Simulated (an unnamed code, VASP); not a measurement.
# Cross-check of InAs between VASP and the unnamed code, part 2 of 3

Aim: how closely do two programs agree when they are given the same cell, functional and k mesh? The cell is taken from a series of runs on this material, whose earlier steps may have relaxed, scaled, displaced or heated it; both programs get it as it stands.

VASP 6.6.1 and the unnamed code.

So far: Set-up; the unnamed code: zone-centre phonons, PBE, pair 1.

### Step 3. VASP: zone-centre phonons, PBE, pair 1

Level of this step: PBE; plane waves and PAW (In_d, As) (VASP).

The same cell, functional and mesh now go to VASP, with its own data sets.

Lines of VASP's logs that name or quote its potential files are left out.

File INCAR:

```
SYSTEM = InAs
PREC = Accurate
ENCUT = 500
EDIFF = 1E-08
NELM = 120
ISMEAR = 0
SIGMA = 0.01
LREAL = .FALSE.
ALGO = Normal
GGA = PE
NBANDS = 15
LORBIT = 11
LWAVE = .FALSE.
LCHARG = .FALSE.
ISIF = 2
LDIPOL = .TRUE.
IDIPOL = 3
DIPOL = 0.5 0.5 0.4
LVHAR = .TRUE.
IBRION = 8
LASPH = .TRUE.
GGA_COMPAT = .FALSE.
EFERMI = MIDGAP
NELMDL = -8
KPAR = 2
```

File POSCAR:

```
InAs
1.0
    4.3608525698      0.0000000000      0.0000000000
   -2.1804262849      3.7388430165      0.0000000000
    0.0000000000      0.0000000000     25.0000000000
In As
1 1
Direct
    0.3326925338      0.6653850675      0.4133924841
    0.6673074662      0.3346149325      0.3866075159
```

File KPOINTS:

```
Automatic mesh
0
Gamma
9 9 1
0 0 0
```

PAW data sets: In_d and As (PBE family, release 64).

Run with:

```console
$ mpirun -np 2 vasp_std
```

Numbers of over 12 decimals in the logs are rounded to 6 here.

Output:

```text
[banner, memory and clock lines left out]
running    2 mpi-ranks, on    1 nodes
 distrk:  each k-point on    1 cores,    2 groups
 distr:  one band on    1 cores,    1 groups

 POSCAR found type information on POSCAR InAs
 POSCAR found :  2 types and       2 ions
 LDA part: xc-table for (Slater+PW92), standard interpolation
 POSCAR, INCAR and KPOINTS ok, starting setup
 FFT: planning ... GRIDC
 FFT: planning ... GRID_SOFT
 FFT: planning ... GRID
 WAVECAR not read
 entering main loop
       N       E                     dE             d eps       ncg     rms          rms(c)
DAV:   1     0.102007083766E+03    0.10201E+03   -0.62775E+03   886   0.784E+02
DAV:   2     0.302236961012E+01   -0.98985E+02   -0.96193E+02   919   0.204E+02
DAV:   3    -0.702499273314E+01   -0.10047E+02   -0.99895E+01   935   0.728E+01
DAV:   4    -0.736061911500E+01   -0.33563E+00   -0.33509E+00  1018   0.171E+01
DAV:   5    -0.737227963518E+01   -0.11661E-01   -0.11660E-01  1196   0.260E+00
DAV:   6    -0.737256758440E+01   -0.28795E-03   -0.28794E-03  1016   0.279E-01
DAV:   7    -0.737257483602E+01   -0.72516E-05   -0.72516E-05  1170   0.412E-02
DAV:   8    -0.737257497262E+01   -0.13660E-06   -0.13657E-06  1099   0.583E-03    0.421E+00
DAV:   9    -0.695681179285E+01    0.41576E+00   -0.92295E-01  1237   0.117E+01    0.227E+00
DAV:  10    -0.692362946497E+01    0.33182E-01   -0.23726E-01  1044   0.312E+00    0.684E-01
DAV:  11    -0.691743185659E+01    0.61976E-02   -0.22056E-02  1009   0.148E+00    0.295E-01
DAV:  12    -0.691524023409E+01    0.21916E-02   -0.41764E-03  1072   0.413E-01    0.123E-01
DAV:  13    -0.691445392567E+01    0.78631E-03   -0.73919E-04  1037   0.186E-01    0.775E-02
DAV:  14    -0.691373540879E+01    0.71852E-03   -0.83880E-04  1009   0.147E-01    0.465E-02
[...]
DAV:  23    -0.691496106216E+01   -0.10361E-04   -0.45434E-07   862   0.177E-03    0.309E-04
DAV:  24    -0.691496265956E+01   -0.15974E-05   -0.37420E-08   783   0.691E-04    0.214E-04
DAV:  25    -0.691496328304E+01   -0.62349E-06   -0.11805E-08   718   0.339E-04    0.113E-04
DAV:  26    -0.691496341703E+01   -0.13398E-06   -0.12475E-09   732   0.293E-04    0.622E-05
DAV:  27    -0.691496349062E+01   -0.73593E-07   -0.29538E-10   676   0.154E-04    0.207E-05
DAV:  28    -0.691496350528E+01   -0.14664E-07    0.40878E-10   683   0.127E-04    0.315E-05
DAV:  29    -0.691496351562E+01   -0.10336E-07    0.82058E-10   739   0.104E-04    0.158E-05
DAV:  30    -0.691496352103E+01   -0.54113E-08    0.95239E-10   739   0.337E-05
   1 F= -.69149635E+01 E0= -.69149635E+01  d E =0.000000E+00
 Linear response reoptimize wavefunctions to high precision
DAV:   1    -0.691496352343E+01   -0.23990E-08    0.97159E-10   641   0.210E-05
DAV:   2    -0.691496352347E+01   -0.34106E-10    0.99875E-10   781   0.105E-05
 Linear response DOF=           6
 Linear response progress:
  Degree of freedom:   1/  6
       N       E                     dE             d eps       ncg     rms          rms(c)
RMM:   1    -0.233561502713E+00   -0.23356E+00   -0.13640E-01  1653   0.461E+00
RMM:   2    -0.235764232487E+00   -0.22027E-02   -0.14043E-02  2136   0.105E+00    0.881E-02
RMM:   3    -0.235739250748E+00    0.24982E-04   -0.16599E-03  2259   0.322E-01    0.458E-02
RMM:   4    -0.235575248915E+00    0.16400E-03   -0.17619E-04  2405   0.114E-01    0.293E-02
RMM:   5    -0.235520997128E+00    0.54252E-04   -0.33953E-05  2341   0.449E-02    0.530E-03
RMM:   6    -0.235510579623E+00    0.10418E-04   -0.77033E-06  2511   0.183E-02    0.206E-03
RMM:   7    -0.235512897067E+00   -0.23174E-05   -0.24765E-06  2565   0.591E-03    0.157E-03
RMM:   8    -0.235511926801E+00    0.97027E-06   -0.60000E-07  2401   0.304E-03    0.564E-04
RMM:   9    -0.235511935627E+00   -0.88259E-08    0.31200E-08  2646   0.136E-03    0.407E-04
 first order change of Fermi-energy   0.95130E-04
 force on displaced ion       1 direction 1 :  -8.477   0.002  -0.000
 Linear response progress:
  Degree of freedom:   2/  6
       N       E                     dE             d eps       ncg     rms          rms(c)
RMM:   1    -0.233389099635E+00   -0.23339E+00   -0.13473E-01  1009   0.462E+00
RMM:   2    -0.235664425651E+00   -0.22753E-02   -0.13613E-02  1289   0.104E+00    0.888E-02
RMM:   3    -0.235624855189E+00    0.39570E-04   -0.17204E-03  1378   0.325E-01    0.449E-02
RMM:   4    -0.235460238755E+00    0.16462E-03   -0.17656E-04  1464   0.116E-01    0.296E-02
RMM:   5    -0.235406350128E+00    0.53889E-04   -0.32273E-05  1430   0.449E-02    0.447E-03
RMM:   6    -0.235395935569E+00    0.10415E-04   -0.68510E-06  1546   0.184E-02    0.222E-03
RMM:   7    -0.235396912262E+00   -0.97669E-06   -0.10647E-06  1562   0.562E-03    0.201E-03
RMM:   8    -0.235395938297E+00    0.97397E-06    0.65941E-07  1519   0.232E-03    0.104E-03
RMM:   9    -0.235396170212E+00   -0.23191E-06   -0.76602E-08  1482   0.140E-03    0.264E-04
RMM:  10    -0.235396335788E+00   -0.16558E-06    0.11197E-06  1656   0.617E-04    0.163E-04
RMM:  11    -0.235396376560E+00   -0.40773E-07    0.64151E-07  1544   0.311E-04    0.155E-04
RMM:  12    -0.235396366206E+00    0.10355E-07    0.45750E-07  1552   0.191E-04    0.943E-05
RMM:  13    -0.235396409210E+00   -0.43004E-07    0.27183E-07  1574   0.115E-04    0.586E-05
RMM:  14    -0.235396413732E+00   -0.45217E-08    0.17713E-07  1584   0.631E-05    0.338E-05
[...]
RMM:  14    -0.239569444989E+00    0.26466E-05   -0.74296E-08  1442   0.101E-03    0.121E-04
[...]
RMM:  18    -0.239568567591E+00   -0.31370E-06   -0.19006E-09  1520   0.115E-04    0.149E-05
RMM:  19    -0.239569221975E+00   -0.65438E-06   -0.20908E-10  1526   0.101E-04    0.697E-06
RMM:  20    -0.239569494750E+00   -0.27277E-06   -0.67456E-10  1470   0.538E-05    0.699E-06
RMM:  21    -0.239569887780E+00   -0.39303E-06    0.22589E-10  1517   0.479E-05    0.328E-06
RMM:  22    -0.239569924496E+00   -0.36716E-07   -0.25733E-10  1531   0.247E-05    0.305E-06
RMM:  23    -0.239569935291E+00   -0.10795E-07   -0.95708E-11  1437   0.198E-05    0.146E-06
RMM:  24    -0.239569997691E+00   -0.62399E-07   -0.38853E-10  1447   0.204E-05    0.167E-06
RMM:  25    -0.239569999974E+00   -0.22830E-08   -0.56493E-11  1436   0.159E-05    0.686E-07
 first order change of Fermi-energy   0.21234E+01
 force on displaced ion       1 direction 3 :  -0.000   0.027  -1.476
 Linear response progress:
  Degree of freedom:   4/  6
       N       E                     dE             d eps       ncg     rms          rms(c)
RMM:   1    -0.481163754839E-01   -0.48116E-01    0.52797E-02  2513   0.155E+00
RMM:   2    -0.437130988637E-01    0.44033E-02    0.19775E-03  2067   0.631E-01    0.112E-01
RMM:   3    -0.446772577068E-01   -0.96416E-03   -0.16559E-03  2208   0.230E-01    0.511E-02
RMM:   4    -0.448861143830E-01   -0.20886E-03   -0.15514E-04  2253   0.803E-02    0.148E-02
RMM:   5    -0.449350466482E-01   -0.48932E-04   -0.22103E-05  2442   0.328E-02    0.713E-03
RMM:   6    -0.449215463471E-01    0.13500E-04   -0.36336E-06  2368   0.120E-02    0.147E-03
RMM:   7    -0.449317150852E-01   -0.10169E-04   -0.74494E-07  2521   0.386E-03    0.107E-03
RMM:   8    -0.449337223535E-01   -0.20073E-05    0.14404E-07  2543   0.178E-03    0.769E-04
RMM:   9    -0.449354389689E-01   -0.17166E-05    0.96321E-08  2216   0.983E-04    0.198E-04
RMM:  10    -0.449355669478E-01   -0.12798E-06   -0.12969E-07  2655   0.404E-04    0.742E-05
RMM:  11    -0.449356460005E-01   -0.79053E-07   -0.10686E-07  2375   0.188E-04    0.276E-05
RMM:  12    -0.449357510981E-01   -0.10510E-06    0.71974E-09  2770   0.745E-05    0.155E-05
RMM:  13    -0.449357707390E-01   -0.19641E-07    0.13509E-08  2568   0.297E-05    0.117E-05
RMM:  14    -0.449357724471E-01   -0.17081E-08   -0.80755E-09  2536   0.156E-05    0.212E-06
 first order change of Fermi-energy  -0.44695E-03
 force on displaced ion       2 direction 1 :  -8.506   0.003  -0.002
 Linear response progress:
  Degree of freedom:   5/  6
       N       E                     dE             d eps       ncg     rms          rms(c)
RMM:   1    -0.479083165448E-01   -0.47908E-01    0.53273E-02  1525   0.155E+00
RMM:   2    -0.435732556339E-01    0.43351E-02    0.24637E-03  1277   0.636E-01    0.112E-01
RMM:   3    -0.445887922752E-01   -0.10155E-02   -0.18097E-03  1339   0.232E-01    0.505E-02
RMM:   4    -0.447971461727E-01   -0.20835E-03   -0.16196E-04  1387   0.807E-02    0.151E-02
RMM:   5    -0.448493359343E-01   -0.52190E-04   -0.25143E-05  1484   0.330E-02    0.692E-03
RMM:   6    -0.448386075172E-01    0.10728E-04   -0.53134E-06  1432   0.122E-02    0.114E-03
RMM:   7    -0.448458988788E-01   -0.72914E-05   -0.64860E-07  1535   0.416E-03    0.106E-03
RMM:   8    -0.448477697342E-01   -0.18709E-05   -0.43663E-08  1537   0.156E-03    0.734E-04
RMM:   9    -0.448486964615E-01   -0.92673E-06   -0.88812E-08  1384   0.749E-04    0.249E-04
RMM:  10    -0.448496710287E-01   -0.97457E-06    0.20364E-08  1579   0.398E-04    0.578E-05
RMM:  11    -0.448497613779E-01   -0.90349E-07   -0.13712E-08  1580   0.175E-04    0.282E-05
RMM:  12    -0.448498408346E-01   -0.79457E-07    0.42769E-08  1461   0.662E-05    0.220E-05
RMM:  13    -0.448498454024E-01   -0.45678E-08   -0.35313E-09  1675   0.305E-05    0.375E-06
 first order change of Fermi-energy   0.11048E+01
 force on displaced ion       2 direction 2 :  -0.000  -8.530   0.024
 Linear response progress:
  Degree of freedom:   6/  6
       N       E                     dE             d eps       ncg     rms          rms(c)
RMM:   1    -0.562145514737E-01   -0.56215E-01    0.29508E-02  1548   0.115E+00
RMM:   2    -0.552565927633E-01    0.95796E-03   -0.14196E-03  1355   0.263E-01    0.832E-02
RMM:   3    -0.546692273051E-01    0.58737E-03   -0.12623E-03  1361   0.183E-01    0.292E-02
RMM:   4    -0.546817195010E-01   -0.12492E-04   -0.13437E-04  1483   0.768E-02    0.195E-02
RMM:   5    -0.547362266625E-01   -0.54507E-04   -0.17112E-05  1392   0.295E-02    0.847E-03
RMM:   6    -0.548134270949E-01   -0.77200E-04   -0.76724E-06  1427   0.155E-02    0.315E-03
RMM:   7    -0.548626173528E-01   -0.49190E-04   -0.20592E-06  1429   0.752E-03    0.210E-03
RMM:   8    -0.549160051256E-01   -0.53388E-04   -0.19516E-06  1463   0.533E-03    0.845E-04
RMM:   9    -0.549246899327E-01   -0.86848E-05   -0.81375E-07  1371   0.324E-03    0.531E-04
RMM:  10    -0.549301896776E-01   -0.54997E-05   -0.96457E-07  1513   0.223E-03    0.325E-04
RMM:  11    -0.549291110595E-01    0.10786E-05   -0.33209E-07  1416   0.149E-03    0.280E-04
RMM:  12    -0.549280686155E-01    0.10424E-05   -0.11808E-07  1494   0.802E-04    0.217E-04
RMM:  13    -0.549257368054E-01    0.23318E-05   -0.11830E-07  1406   0.721E-04    0.567E-05
RMM:  14    -0.549250873240E-01    0.64948E-06   -0.82758E-09  1522   0.283E-04    0.721E-05
RMM:  15    -0.549241859547E-01    0.90137E-06   -0.16205E-08  1520   0.247E-04    0.210E-05
RMM:  16    -0.549237195509E-01    0.46640E-06   -0.77103E-09  1529   0.131E-04    0.156E-05
RMM:  17    -0.549238911487E-01   -0.17160E-06   -0.42647E-09  1532   0.850E-05    0.102E-05
RMM:  18    -0.549240419822E-01   -0.15083E-06   -0.43673E-10  1585   0.495E-05    0.187E-05
RMM:  19    -0.549243253789E-01   -0.28340E-06    0.78672E-10  1535   0.374E-05    0.729E-06
RMM:  20    -0.549244891790E-01   -0.16380E-06   -0.45368E-09  1546   0.208E-05    0.365E-06
RMM:  21    -0.549246191681E-01   -0.12999E-06   -0.18023E-09  1559   0.158E-05    0.187E-06
RMM:  22    -0.549246886516E-01   -0.69484E-07   -0.32491E-09  1519   0.108E-05    0.673E-07
RMM:  23    -0.549247218002E-01   -0.33149E-07    0.44391E-09  1409   0.877E-06    0.392E-07
RMM:  24    -0.549247291334E-01   -0.73332E-08   -0.23753E-09  1282   0.686E-06    0.699E-07
 first order change of Fermi-energy  -0.18403E+01
 force on displaced ion       2 direction 3 :  -0.000   0.032  -2.839
 Linear response finished
```

Parts of OUTCAR (step 3):

```text
ion  position               nearest neighbor table
   1  0.333  0.665  0.413-   2 2.59   2 2.59   2 2.59
   2  0.667  0.335  0.387-   1 2.59   1 2.59   1 2.59

  LATTYP: Found a base centered orthorhombic cell.
 ALAT       =     4.3608525698
 B/A-ratio  =     1.7147302995
 C/A-ratio  =     5.7328239375

 Subroutine GETGRP returns: Found  2 space group operations
 (whereof  2 operations were pure point group operations)

The static configuration has the point symmetry C_1h.

 Found     25 irreducible k-points:

   k-points           NKPTS =     25   k-points in BZ     NKDIM =     25   number of bands    NBANDS=     15

   dimension x,y,z NGX =    32 NGY =   32 NGZ =  192
   dimension x,y,z NGXF=    64 NGYF=   64 NGZF=  384

   ENCUT  =  500.0 eV  36.75 Ry    6.06 a.u.   7.95  7.89 45.58*2*pi/ulx,y,z

   NELECT =      18.0000    total number of electrons

 k-points in reciprocal lattice and weights: Automatic mesh
   0.00000000  0.00000000  0.00000000       0.012
   0.11111111 -0.00000000  0.00000000       0.049
   0.22222222  0.00000000  0.00000000       0.049
   0.33333333  0.00000000  0.00000000       0.049
   0.44444444  0.00000000  0.00000000       0.049
   0.00000000  0.11111111  0.00000000       0.025
   0.11111111  0.11111111  0.00000000       0.049
   0.22222222  0.11111111  0.00000000       0.049
   0.33333333  0.11111111  0.00000000       0.049
[...]
0.00000000  0.44444444  0.00000000       0.025
   0.11111111  0.44444444  0.00000000       0.025

 dipolmoment           0.000000      0.000000     -0.086417 electrons x Angstroem

 average (electrostatic) potential at core
       1-104.4935       2 -57.3541

  Total        0.1739313      0.4040626     -0.0067202      0.0000000     -0.0001575      0.0000000
  in kB        0.6836591      1.5882197     -0.0264147      0.0000000     -0.0006191      0.0000000
  external PRESSURE =       0.7484880 kB  Pullay stress =       0.0000000 kB

  energy-cutoff  :      500.00
  volume of cell :      407.61
      direct lattice vectors                 reciprocal lattice vectors
     4.360852570  0.000000000  0.000000000     0.229312957  0.133731210  0.000000000
    -2.180426285  3.738843017  0.000000000     0.000000000  0.267462420  0.000000000
     0.000000000  0.000000000 25.000000000     0.000000000  0.000000000  0.040000000

 POSITION                                       TOTAL-FORCE (eV/Angst)
 -----------------------------------------------------------------------------------
      0.00000      2.48777     10.33481        -0.000000     -0.000722      0.003471
      2.18043      1.25107      9.66519         0.000000      0.000722     -0.003471
 -----------------------------------------------------------------------------------
    total drift:                                0.000000     -0.000676      0.000037

 Eigenvectors and eigenvalues of the dynamical matrix
 ----------------------------------------------------

   1 f  =    6.776079 THz    42.575363 2PiTHz  226.025680 cm-1    28.023600 meV
             X         Y         Z           dx          dy          dz
      0.000000  2.487770 10.334812    -0.000000    0.627688   -0.002547
      2.180426  1.251073  9.665188     0.000000   -0.778452    0.003639

   2 f  =    6.766894 THz    42.517650 2PiTHz  225.719292 cm-1    27.985613 meV
             X         Y         Z           dx          dy          dz
      0.000000  2.487770 10.334812    -0.627717   -0.000000    0.000000
      2.180426  1.251073  9.665188     0.778442    0.000000   -0.000000

   3 f  =    3.557443 THz    22.352076 2PiTHz  118.663538 cm-1    14.712397 meV
             X         Y         Z           dx          dy          dz
      0.000000  2.487770 10.334812     0.000000    0.002559    0.512899
      2.180426  1.251073  9.665188     0.000000   -0.003627   -0.858437

   4 f/i=    0.005776 THz     0.036294 2PiTHz    0.192678 cm-1     0.023889 meV
             X         Y         Z           dx          dy          dz
      0.000000  2.487770 10.334812     0.778442   -0.000000    0.000000
      2.180426  1.251073  9.665188     0.627717   -0.000000    0.000000

   5 f/i=    0.005981 THz     0.037582 2PiTHz    0.199518 cm-1     0.024737 meV
             X         Y         Z           dx          dy          dz
      0.000000  2.487770 10.334812     0.000000    0.778459   -0.001557
      2.180426  1.251073  9.665188     0.000000    0.627693   -0.001262

   6 f/i=    0.504608 THz     3.170544 2PiTHz   16.831905 cm-1     2.086889 meV
             X         Y         Z           dx          dy          dz
      0.000000  2.487770 10.334812     0.000000   -0.001745   -0.858444
      2.180426  1.251073  9.665188     0.000000   -0.000996   -0.512904

 ELASTIC MODULI CONTR FROM IONIC RELAXATION (kBar)
 Direction    XX          YY          ZZ          XY          YZ          ZX
 --------------------------------------------------------------------------------
 XX        -280.1253   -222.3403   -215.2400     -0.0000    -17.2493     -0.0000
 YY        -222.3403   -284.3446   -215.4427      0.0000     18.7195      0.0000
 ZZ        -215.2400   -215.4427   -183.8270      0.0000      0.1477      0.0000
 XY          -0.0000      0.0000      0.0000    -25.9644     -0.0000    -20.6752
 YZ         -17.2493     18.7195      0.1477     -0.0000    -10.8003     -0.0000
 ZX          -0.0000      0.0000      0.0000    -20.6752     -0.0000    -16.4635
 --------------------------------------------------------------------------------

 vacuum level on the upper side and lower side of the slab         0.743         1.702
```

The gap is read on the k-mesh alone, so it is an upper bound where the band edges lie off the mesh. Energies printed during the response cycles are not total energies of the cell.

### Step 4. Comparison

Known differences besides the potentials themselves: fixed occupations in the unnamed code, narrow Gaussian smearing in VASP; the unnamed code cuts the interaction across the vacuum, VASP repeats the sheet with a dipole correction (LDIPOL); the data sets hold 28 valence electrons in the unnamed code (on its PAW soft_1 files) and 18 in VASP; the cutoff is 420 eV in the unnamed code and 500 eV in VASP. Total energies have different zeros and are not compared.

The two programs side by side:

| quantity | unnamed code | VASP | difference |
| --- | --- | --- | --- |
| frequency 1 of the sorted lists (cm⁻¹) | 0.0 | -16.8 | +16.8 |

That frequency is where the two lists differ most. Here are all the zone-centre modes by rising frequency (cm⁻¹; imaginary ones negative). Three are rigid translations and should lie at zero:

| program | modes |
| --- | --- |
| unnamed code | 0.0, 0.0, 0.0, 121.7, 225.7, 225.9 |
| VASP | -16.8, -0.2, -0.2, 118.7, 225.7, 226.0 |

Not compared: the zone-centre modes one by one (VASP has an acoustic mode far from zero). Where the cell holds vacuum, a pressure given here is an average over it and none of the material.

### Correction: the dipole correction in a response run

The input of VASP's phonon run in step 3 combines linear response (IBRION = 8) with the dipole correction (LDIPOL). VASP doesn't warn of that, but in this version the combination can spoil the modes that move atoms along the normal. The modes show it: a free slab can be moved in any direction at no cost, so three of them must be zero, yet only two lie within 10 cm⁻¹ of zero.

The rerun leaves the dipole correction out. Changes to INCAR:

```diff
-LDIPOL = .TRUE.
-IDIPOL = 3
-DIPOL = 0.5 0.5 0.4
-LVHAR = .TRUE.
-KPAR = 2
+KPAR = 8
```

KPAR shares the k points among the ranks. The runs side by side:

| run | LDIPOL |
| --- | --- |
| first run | on |
| rerun | off |
| finite displacements | on |

The modes in cm⁻¹, with imaginary ones negative and each column sorted, so that a row need not be the same vibration throughout:

| no. | first run | rerun | finite displacements | unnamed code, unchanged |
| --- | --- | --- | --- | --- |
| 1 | -16.8 | -0.2 | -0.1 | 0.0 |
| 2 | -0.2 | -0.2 | 0.0 | 0.0 |
| 3 | -0.2 | -0.1 | 0.0 | 0.0 |
| 4 | 118.7 | 121.5 | 121.4 | 121.7 |
| 5 | 225.7 | 225.8 | 225.9 | 225.7 |
| 6 | 226.0 | 226.0 | 226.1 | 225.9 |

Finite displacements (IBRION = 6) are an independent check, and do work with the dipole correction. Row by row, the rerun and that check differ by at most 0.2 cm⁻¹. The first run was on 2 MPI ranks of Intel Xeon 6975P-C (Granite Rapids), shared host. The new runs used another build of VASP 6.6.1, on 8 MPI ranks of AMD EPYC (Zen 4) in a virtual machine, shared host.

Row by row, the first run and the rerun differ most at no. 1 (-16.8 against -0.2 cm⁻¹). Row by row, the rerun and the unnamed code differ by at most 0.3 cm⁻¹. The new values replace the first ones. The other numbers above are still those of the first settings.

[end of part 2 of 3]

[Lines on the potential files, build, host, timing and source positions are cut from VASP's logs without a mark.]

[Logs are printed without paths, hosts, clocks, repeated set-up lines and the standing remarks that a program may print on its own settings, such as how far it seeks lower states.]

[Hosts, paths, dates, database ids (printed as entryN), source tags and the programs' standing remarks are cut or masked in the printed files.]

[VASP runs that did not converge can be left out without a line of their own.]
